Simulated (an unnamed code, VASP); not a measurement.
# Ta in two plane-wave programs, part 2 of 3

Wanted: the spread between two codes on one cell, functional and k mesh. The cell is taken from a series of runs on this material, whose earlier steps may have relaxed, scaled, displaced or heated it; both programs get it as it stands.

VASP 6.6.1 and the unnamed code.

So far: Starting point; the unnamed code: elastic constants, LDA, pair 1.

## 3. VASP: elastic constants, LDA, pair 1

Level of this step: LDA; plane waves and PAW (Ta_pv) (VASP).

The same cell, functional (in two slightly different forms), mesh and smearing now go to VASP, with its own data sets.

Lines of VASP's logs that name or quote its potential files are left out.

File INCAR:

```
SYSTEM = Ta
PREC = Accurate
ENCUT = 500
EDIFF = 1E-08
NELM = 120
ISMEAR = 0
SIGMA = 0.1
LREAL = .FALSE.
ALGO = Normal
GGA = CA
NBANDS = 11
LASPH = .TRUE.
LORBIT = 11
LWAVE = .FALSE.
LCHARG = .FALSE.
ISIF = 3
IBRION = 6
NFREE = 2
POTIM = 0.015
NSW = 1
GGA_COMPAT = .FALSE.
```

File POSCAR:

```
Ta
1.0
   -1.8061299586      1.8061299586      1.8061299586
    1.8061299586     -1.8061299586      1.8061299586
    1.8061299586      1.8061299586     -1.8061299586
Ta
1
Direct
    0.0000000000      0.0000000000      0.0000000000
```

File KPOINTS:

```
Automatic mesh
0
Gamma
1 1 1
0 0 0
```

The projector-augmented-wave data sets are Ta_pv (LDA family, release 64).

Started as:

```console
$ mpirun -np 2 vasp_std
```

Some long numbers in the logs are rounded to 6 decimals here.

The log of the run:

```text
[banner, memory and clock lines left out]
running    2 mpi-ranks, on    1 nodes
 distrk:  each k-point on    2 cores,    1 groups
 distr:  one band on    1 cores,    2 groups

 POSCAR found type information on POSCAR Ta
 POSCAR found :  1 types and       1 ions
 LDA part: xc-table for (Slater(with rela. corr.)+CA(PZ))
 , standard interpolation
|                                                                             |
|           W    W    AA    RRRRR   N    N  II  N    N   GGGG   !!!           |
|           W    W   A  A   R    R  NN   N  II  NN   N  G    G  !!!           |
|           W    W  A    A  R    R  N N  N  II  N N  N  G       !!!           |
|           W WW W  AAAAAA  RRRRR   N  N N  II  N  N N  G  GGG   !            |
|           WW  WW  A    A  R   R   N   NN  II  N   NN  G    G                |
|           W    W  A    A  R    R  N    N  II  N    N   GGGG   !!!           |
|                                                                             |
|     The number of bands has been changed from the values supplied in [...]  |
|     The orbitals not found in the WAVECAR file will be initialized with     |
|     random numbers, which is usually adequate. For correlated               |
|     calculations, however, you should redo the groundstate calculation.     |
|     I found NBANDS = 11. Now, NBANDS = 12.                                  |
|                                                                             |

 POSCAR, INCAR and KPOINTS ok, starting setup
 FFT: planning ... GRIDC
 FFT: planning ... GRID_SOFT
 FFT: planning ... GRID
 WAVECAR not read
 entering main loop
       N       E                     dE             d eps       ncg     rms          rms(c)
DAV:   1     0.626129368840E+02    0.62613E+02   -0.62699E+03    24   0.772E+02
DAV:   2    -0.132985813109E+02   -0.75912E+02   -0.75523E+02    28   0.214E+02
DAV:   3    -0.142098160199E+02   -0.91123E+00   -0.82303E+00    24   0.219E+01
[... 6 lines left out ...]
DAV:  10    -0.140124267643E+02   -0.94383E-06   -0.13833E-06    24   0.120E-02    0.382E-03
DAV:  11    -0.140124267839E+02   -0.19678E-07   -0.44491E-08    32   0.197E-03    0.699E-04
DAV:  12    -0.140124267879E+02   -0.39479E-08   -0.12374E-09    16   0.228E-04
   1 F= -.14012427E+02 E0= -.13927798E+02  d E =-.169257E+00
[...]
2 F= -.14022966E+02 E0= -.13939517E+02  d E =-.166897E+00
[...]
10 F= -.14028591E+02 E0= -.13944637E+02  d E =-.167909E+00
[...]
11 F= -.14028591E+02 E0= -.13944646E+02  d E =-.167891E+00
[...]
12 F= -.14028592E+02 E0= -.13944638E+02  d E =-.167908E+00
[...]
13 F= -.14028592E+02 E0= -.13944646E+02  d E =-.167891E+00
[...]
14 F= -.14012425E+02 E0= -.13927796E+02  d E =-.169257E+00
 Finite differences progress:
  Degree of freedom:   7/  7
  Displacement:        1/  2
  Total:              13/ 14
[... 8 lines left out ...]
DAV:   7    -0.140124247123E+02    0.97862E-09   -0.10279E-08    12   0.847E-04
  15 F= -.14012425E+02 E0= -.13927796E+02  d E =-.169257E+00
 Finite differences progress:
  Degree of freedom:   7/  7
  Displacement:        2/  2
  Total:              14/ 14
```

Hardware: 2 MPI ranks of Intel Xeon Platinum 8488C (Sapphire Rapids), shared host.

Parts of OUTCAR (step 3):

```text
ion  position               nearest neighbor table
   1  0.000  0.000  0.000-

  LATTYP: Found a body centered cubic cell.
 ALAT       =     3.6122599172
[... 46 lines left out ...]
    -1.806129959  1.806129959  1.806129959     0.000000000  0.276835007  0.276835007
     1.806129959 -1.806129959  1.806129959     0.276835007  0.000000000  0.276835007
     1.806129959  1.806129959 -1.806129959     0.276835007  0.276835007  0.000000000

 POSITION                                       TOTAL-FORCE (eV/Angst)
 -----------------------------------------------------------------------------------
     -0.01500      0.00000      0.00000         0.000000      0.000000     -0.000000
 -----------------------------------------------------------------------------------
    total drift:                               -0.000175     -0.000000     -0.000000

  FREE ENERGIE OF THE ION-ELECTRON SYSTEM (eV)
  ---------------------------------------------------
  free  energy   TOTEN  =       -14.0124247123 eV

  energy  without entropy=      -13.8431678406  energy(sigma->0) =      -13.92779628

  SYMMETRIZED ELASTIC MODULI (kBar)
 Direction    XX          YY          ZZ          XY          YZ          ZX
 --------------------------------------------------------------------------------
 XX       -2995.2447   4462.1071   4462.1071      0.0000     -0.0000     -0.0000
 YY        4462.1071  -2995.2447   4462.1071      0.0000     -0.0000      0.0000
 ZZ        4462.1071   4462.1071  -2995.2447      0.0000     -0.0000     -0.0000
 XY           0.0000      0.0000      0.0000  -9774.7696      0.0000     -0.0000
 YZ          -0.0000     -0.0000     -0.0000      0.0000  -9774.7696     -0.0000
 ZX          -0.0000      0.0000     -0.0000     -0.0000     -0.0000  -9774.7696
 --------------------------------------------------------------------------------

 Eigenvectors and eigenvalues of the dynamical matrix
 ----------------------------------------------------

   1 f  =    0.000000 THz     0.000000 2PiTHz    0.000000 cm-1     0.000000 meV
             X         Y         Z           dx          dy          dz
      0.000000  0.000000  0.000000     0.928477   -0.371391    0.000000

   2 f  =    0.000000 THz     0.000000 2PiTHz    0.000000 cm-1     0.000000 meV
             X         Y         Z           dx          dy          dz
      0.000000  0.000000  0.000000    -0.371391   -0.928477    0.000000

   3 f  =    0.000000 THz     0.000000 2PiTHz    0.000000 cm-1     0.000000 meV
             X         Y         Z           dx          dy          dz
      0.000000  0.000000  0.000000     0.000000    0.000000    1.000000

 ELASTIC MODULI CONTR FROM IONIC RELAXATION (kBar)
 Direction    XX          YY          ZZ          XY          YZ          ZX
 --------------------------------------------------------------------------------
 XX           0.0000      0.0000      0.0000      0.0000      0.0000      0.0000
 YY           0.0000      0.0000      0.0000      0.0000      0.0000      0.0000
 ZZ           0.0000      0.0000      0.0000      0.0000      0.0000      0.0000
 XY           0.0000      0.0000      0.0000      0.0000      0.0000      0.0000
 YZ           0.0000      0.0000      0.0000      0.0000      0.0000      0.0000
 ZX           0.0000      0.0000      0.0000      0.0000      0.0000      0.0000
 --------------------------------------------------------------------------------

 TOTAL ELASTIC MODULI (kBar)
 Direction    XX          YY          ZZ          XY          YZ          ZX
 --------------------------------------------------------------------------------
 XX       -2995.2447   4462.1071   4462.1071      0.0000     -0.0000     -0.0000
 YY        4462.1071  -2995.2447   4462.1071      0.0000     -0.0000      0.0000
 ZZ        4462.1071   4462.1071  -2995.2447      0.0000     -0.0000     -0.0000
 XY           0.0000      0.0000      0.0000  -9774.7696      0.0000     -0.0000
 YZ          -0.0000     -0.0000     -0.0000      0.0000  -9774.7696     -0.0000
 ZX          -0.0000      0.0000     -0.0000     -0.0000     -0.0000  -9774.7696
 --------------------------------------------------------------------------------

 total charge
# of ion       s       p       d       tot
------------------------------------------
    1        0.641   5.938   2.279   8.858
```

CONTCAR:

```
Ta
   1.00000000000000
    -1.8061299585999999    1.8061299585999999    1.8061299585999999
     1.8061299585999999   -1.8061299585999999    1.8061299585999999
     1.8061299585999999    1.8061299585999999   -1.8061299585999999
  Ta
     1
Direct
     0.0000000000000000   -0.0041525251072262   -0.0041525251072262
```

This run has no spin polarisation. Its electron count is odd, so without a moment it is a metal by construction. The last energy, forces, stress and levels in OUTCAR belong to the last displaced cell, not to the cell of POSCAR. The k-mesh is coarse for a metal.

Levels, forces or a CONTCAR printed for this step are those of its last displaced cell, not of the structure at rest.

## 4. Side by side

Known differences besides the potentials themselves: the two LDA forms differ slightly; the data sets hold 13 valence electrons in the unnamed code (on its default PAW (the set named soft_2) files) and 11 in VASP; the cutoff is 420 eV in the unnamed code and 500 eV in VASP; VASP's log shows a relativistic correction to its local exchange, the unnamed code's none; VASP takes each elastic constant from one size of strain, the unnamed code from those that its log lists. Total energies have different zeros and are not compared.

Compared:

| quantity | unnamed code | VASP | difference |
| --- | --- | --- | --- |
| C11 (GPa) | -369.5 | -299.5 | +23.38 % |
| C22 (GPa) | -369.5 | -299.5 | +23.38 % |
| C33 (GPa) | -369.5 | -299.5 | +23.38 % |
| C12 (GPa) | 463.6 | 446.2 | +3.90 % |
| C13 (GPa) | 463.6 | 446.2 | +3.90 % |
| C23 (GPa) | 463.6 | 446.2 | +3.90 % |
| C44 (GPa) | -983.6 | -977.5 | +0.63 % |
| C55 (GPa) | -983.6 | -977.5 | +0.63 % |
| C66 (GPa) | -983.6 | -977.5 | +0.63 % |

## 5. VASP: elastic constants, LDA, pair 2

Elastic constants are differences of stresses under small strains, so they test the stress and the mesh. The cell compared in this pair holds 14.97 Å³, against 23.57 Å³ for the pair before.

INCAR, as its differences from that of step 3:

```diff
@@ -21 +21,2 @@
 GGA_COMPAT = .FALSE.
+KPAR = 2
```

File POSCAR:

```
Ta
1.0
   -1.5525391665      1.5525391665      1.5525391665
    1.5525391665     -1.5525391665      1.5525391665
    1.5525391665      1.5525391665     -1.5525391665
Ta
1
Direct
    0.0000000000      0.0000000000      0.0000000000
```

File KPOINTS:

```
Automatic mesh
0
Gamma
2 2 2
0 0 0
```

Started as:

```console
$ mpirun -np 2 vasp_std
```

The log of the run:

```text
[banner, memory and clock lines left out]
running    2 mpi-ranks, on    1 nodes
[...]
LDA part: xc-table for (Slater(with rela. corr.)+CA(PZ))
 , standard interpolation
 POSCAR, INCAR and KPOINTS ok, starting setup
[...]
entering main loop
       N       E                     dE             d eps       ncg     rms          rms(c)
DAV:   1     0.833475955075E+02    0.83348E+02   -0.67122E+03    66   0.991E+02
DAV:   2    -0.131219605441E+02   -0.96470E+02   -0.95002E+02    75   0.317E+02
DAV:   3    -0.143174521646E+02   -0.11955E+01   -0.11897E+01    72   0.329E+01
DAV:   4    -0.143209926474E+02   -0.35405E-02   -0.35392E-02    72   0.193E+00
[...]
DAV:  10    -0.140015505619E+02    0.50936E-06   -0.37626E-06    66   0.221E-02    0.109E-02
DAV:  11    -0.140015505387E+02    0.23123E-07   -0.44999E-08    83   0.211E-03    0.338E-04
DAV:  12    -0.140015505407E+02   -0.19857E-08   -0.65997E-10    45   0.302E-04
   1 F= -.14001551E+02 E0= -.13982268E+02  d E =-.385656E-01
[... from here on, the cycles between the ionic steps are left out ...]
   2 F= -.14004873E+02 E0= -.13988551E+02  d E =-.326448E-01
   3 F= -.14002146E+02 E0= -.13986970E+02  d E =-.303508E-01
   4 F= -.14004873E+02 E0= -.13988551E+02  d E =-.326448E-01
   6 F= -.14004873E+02 E0= -.13988550E+02  d E =-.326448E-01
   7 F= -.14002146E+02 E0= -.13986970E+02  d E =-.303507E-01
   8 F= -.14017580E+02 E0= -.14002916E+02  d E =-.293281E-01
   9 F= -.14017580E+02 E0= -.14002916E+02  d E =-.293284E-01
  10 F= -.14017580E+02 E0= -.14002916E+02  d E =-.293281E-01
  11 F= -.14017580E+02 E0= -.14002916E+02  d E =-.293286E-01
  12 F= -.14017580E+02 E0= -.14002916E+02  d E =-.293281E-01
  13 F= -.14017580E+02 E0= -.14002916E+02  d E =-.293285E-01
  14 F= -.14001550E+02 E0= -.13982267E+02  d E =-.385656E-01
  15 F= -.14001550E+02 E0= -.13982267E+02  d E =-.385656E-01
 Finite differences progress:
  Degree of freedom:   7/  7
  Displacement:        2/  2
  Total:              14/ 14
```

Parts of OUTCAR (step 5):

```text
  Total        0.1549083      0.1549083      0.1549083      0.0000000      0.0000000      0.0000000
  in kB       16.5804960     16.5804960     16.5804960      0.0000000      0.0000000      0.0000000
  external PRESSURE =      16.5804960 kB  Pullay stress =       0.0000000 kB

 POSITION                                       TOTAL-FORCE (eV/Angst)
 -----------------------------------------------------------------------------------
     -0.01500      0.00000      0.00000        -0.000000     -0.000000     -0.000000
 -----------------------------------------------------------------------------------
    total drift:                               -0.000009      0.000000      0.000000

  FREE ENERGIE OF THE ION-ELECTRON SYSTEM (eV)
  ---------------------------------------------------
  free  energy   TOTEN  =       -14.0015496683 eV

  energy  without entropy=      -13.9629840884  energy(sigma->0) =      -13.98226688

[... 3 further parts left out ...]
[key lines of the parts left out:]
E-fermi :   9.8168
```

Levels, forces or a CONTCAR printed for this step are those of its last displaced cell, not of the structure at rest.

## 6. The unnamed code: elastic constants, LDA, pair 2

The same cell, functional (in two slightly different forms), mesh and smearing now go to the unnamed code, which takes its cutoff from its data sets.

The cell is taken from a series of runs on this material, whose earlier steps may have relaxed, scaled, displaced or heated it; both programs get it as it stands.

File input.yaml:

```yaml
crystal:
  lattice:
    - [-1.5525391665, 1.5525391665, 1.5525391665]
    - [1.5525391665, -1.5525391665, 1.5525391665]
    - [1.5525391665, 1.5525391665, -1.5525391665]
  atoms:
    - { symbol: Ta, position: [0.0, 0.0, 0.0] }
kpoints:
  mp_grid: { grid: [2, 2, 2] }
hamiltonian:
  xc: lda
scf:
  occupations: { method: gaussian, width: 0.1 }
output:
  forces: true
  stress: true
  eigenvalues: true
elastic:
  mode: relaxed_ion
  stencil: two_point
```

Started as:

```console
$ dft run input.yaml --threads 4 --pin off --max-ram 8192MiB --backend cpu --events-out ev --progress --plain --runs-dir out
```

The log of the run:

```text
[...]
Crystal: 1 atoms, lattice volume = 14.969 Å³
Basis set: ecut = 420 eV, 321 PW (Γ)
Bands: 11, of which v1, the nominal top of the filled ones, is band 7 counted from 1 (6 counted from 0)
Symmetry: 48 space group operations
[...]
k-points: 3 of 8
[...]
2.000e-3      -0.4498       -9683.7807066       5     621    321   relax 0 steps, max|allowed force component| 0.00e0 eV/Å
[...]
δ    σ_23 (GPa)             F (eV)   n_scf  n_hpsi   n_pw
    -2.000e-3       3.6082       -9683.7809963       7     968    321   relax 0 steps, max|allowed force component| 0.00e0 eV/Å
     2.000e-3      -3.6082       -9683.7809963       6     808    321   relax 0 steps, max|allowed force component| 0.00e0 eV/Å
[key lines of the parts left out:]
SCF converged after 9 iterations
Free energy (F): -9683.780658 eV
Fermi energy:    25.278890 eV
P = ⅓ Tr σ = -0.0003 GPa (-0.003 kbar)
```

Elapsed: 1.1 s, on 4 threads of Arm Neoverse N1, shared host; peak memory 0.24 GiB.

## 7. Comparison

What differs besides the data sets and the points named for the pairs above, as far as they apply: the data sets hold 13 valence electrons in the unnamed code (on its default PAW (the set named soft_2) files) and 11 in VASP. Total energies have different zeros and are not compared.

The two programs side by side:

| quantity | unnamed code | VASP | difference |
| --- | --- | --- | --- |
| C11 (GPa) | -243.5 | -142.5 | +70.87 % |
| C22 (GPa) | -243.5 | -142.5 | +70.87 % |
| C33 (GPa) | -243.5 | -142.5 | +70.87 % |
| C12 (GPa) | 539.8 | 496.8 | +8.67 % |
| C13 (GPa) | 539.8 | 496.8 | +8.67 % |
| C23 (GPa) | 539.8 | 496.8 | +8.67 % |
| C44 (GPa) | -1804.1 | -1305.5 | +38.19 % |
| C55 (GPa) | -1804.1 | -1305.5 | +38.19 % |
| C66 (GPa) | -1804.1 | -1305.5 | +38.19 % |

## Rerun: too coarse a k mesh for elastic constants

The elastic constants of VASP's elastic run in step 3 come from the Γ point alone. They are small differences of stresses, which magnify any error of sampling. Where there is no gap, a strain also moves states across the Fermi level, and with few k points each crossing weighs heavily, so the shear constants above all can be far off. VASP doesn't warn of that. The tensor has a negative eigenvalue, which would make the crystal mechanically unstable.

Below, "first run" is VASP's elastic run in step 3. The reruns have denser meshes. The cell needs mending first: a single point on an 18×18×18 mesh shows a stress of up to 36.9 GPa on it. It is relaxed there (ISIF = 3; 2 runs), which takes its volume from 23.57 to 17.28 Å³ an atom, and the series runs on that cell. The relaxation frees the cell's shape and the atoms too, within their symmetry. So the new constants are those of the relaxed structure (space group No. 229), which lies 0.936 eV an atom below the first run's on that mesh, and needn't be the material's lowest.

The rerun's KPOINTS:

```
Automatic mesh
0
Gamma
40 40 40
0 0 0
```

The runs side by side:

| run | k mesh | volume (Å³/atom) | C11 (GPa) | C12 (GPa) | C44 (GPa) |
| --- | --- | --- | --- | --- | --- |
| first run | 1×1×1 | 23.57 | -299.5 | 446.2 | -977.5 |
| the same again | 1×1×1 | 23.57 | -299.5 | 446.2 | -977.5 |
| test | 14×14×14 | 17.28 | 320.5 | 174.0 | 79.0 |
| test | 20×20×20 | 17.28 | 310.4 | 174.0 | 71.9 |
| test | 24×24×24 | 17.28 | 313.8 | 174.8 | 79.7 |
| test | 28×28×28 | 17.28 | 302.0 | 177.4 | 74.1 |
| test | 34×34×34 | 17.28 | 304.8 | 176.4 | 75.0 |
| rerun | 40×40×40 | 17.28 | 305.4 | 176.1 | 73.9 |

The last three rows agree within 3.5 GPa, so the tabulated values have converged to about that. The first run was on 2 MPI ranks of Intel Xeon Platinum 8488C (Sapphire Rapids), shared host. The later ones used another build of VASP 6.6.1, on AMD EPYC (Zen 3 and Zen 4) in virtual machines on shared hosts.

C11 goes from -299.5 to 305.4 GPa, C12 goes from 446.2 to 176.1 GPa and C44 goes from -977.5 to 73.9 GPa. The rerun's tensor is that of a stable crystal, so the instability came from the set-up. The first constants and cell are no properties of Ta. The unnamed code's run of that pair had the same setting and wasn't repeated, so the pair only shows how the two programs differ on such a set-up. The constants that this study has on 2×2×2, 8×8×8 and 16×16×16 are from a coarser mesh than the series needed too, and shouldn't be taken as converged.

## Rerun: too coarse a k mesh for elastic constants

The elastic constants of VASP's elastic run in step 5 come from a 2×2×2 mesh. They are small differences of stresses, which magnify any error of sampling. Where there is no gap, a strain also moves states across the Fermi level, and with few k points each crossing weighs heavily, so the shear constants above all can be far off. VASP doesn't warn of that. The tensor has a negative eigenvalue, which would make the crystal mechanically unstable.

Below, "first run" is VASP's elastic run in step 5. The reruns have denser meshes. The cell needs mending first: a single point on a 22×22×22 mesh shows a stress of up to 41.1 GPa on it. It is relaxed there (ISIF = 3; 2 runs), which takes its volume from 14.97 to 17.27 Å³ an atom, and the series runs on that cell. The relaxation frees the cell's shape and the atoms too, within their symmetry. So the new constants are those of the relaxed structure (space group No. 229), which lies 0.264 eV an atom below the first run's on that mesh, and needn't be the material's lowest. Changes from the first run's INCAR to the rerun's:

```diff
-KPAR = 2
```

KPAR sets how the ranks divide the work, and VASP may round the number of bands up to suit it. The runs side by side:

| run | k mesh | volume (Å³/atom) | C11 (GPa) | C12 (GPa) | C44 (GPa) |
| --- | --- | --- | --- | --- | --- |
| first run | 2×2×2 | 14.97 | -142.5 | 496.8 | -1305.5 |
| the same again | 2×2×2 | 14.97 | -142.5 | 496.8 | -1305.5 |
| test | 14×14×14 | 17.27 | 321.1 | 174.3 | 79.1 |
| test | 20×20×20 | 17.27 | 310.6 | 174.1 | 72.0 |
| test | 24×24×24 | 17.27 | 314.1 | 174.9 | 79.8 |
| test | 28×28×28 | 17.27 | 302.2 | 177.5 | 74.2 |
| test | 34×34×34 | 17.27 | 305.1 | 176.6 | 75.0 |
| rerun | 40×40×40 | 17.27 | 305.6 | 176.2 | 74.0 |

The last three rows agree within 3.5 GPa, so the tabulated values have converged to about that. The first run was on 2 MPI ranks of Intel Xeon Platinum 8488C (Sapphire Rapids), shared host. The later ones used another build of VASP 6.6.1, on AMD EPYC (Zen 3 and Zen 4) in virtual machines on shared hosts.

C11 goes from -142.5 to 305.6 GPa, C12 goes from 496.8 to 176.2 GPa and C44 goes from -1305.5 to 74.0 GPa. The rerun's tensor is that of a stable crystal, so the instability came from the set-up. The first constants and cell are no properties of Ta. The unnamed code's run of that pair had the same setting and wasn't repeated, so the pair only shows how the two programs differ on such a set-up. The constants that this study has on 1×1×1, 8×8×8 and 16×16×16 are from a coarser mesh than the series needed too, and shouldn't be taken as converged.

(Part 2 of 3 ends here.)

[Lines on the potential files, build, host, timing and source positions are cut from VASP's logs without a mark.]

[Logs are printed without paths, hosts, clocks, repeated set-up lines and the standing remarks that a program may print on its own settings, such as how far it seeks lower states.]

[Hosts, paths, dates, database ids (printed as entryN), source tags and the programs' standing remarks are cut or masked in the printed files.]

[VASP runs that did not converge can be left out without a line of their own.]
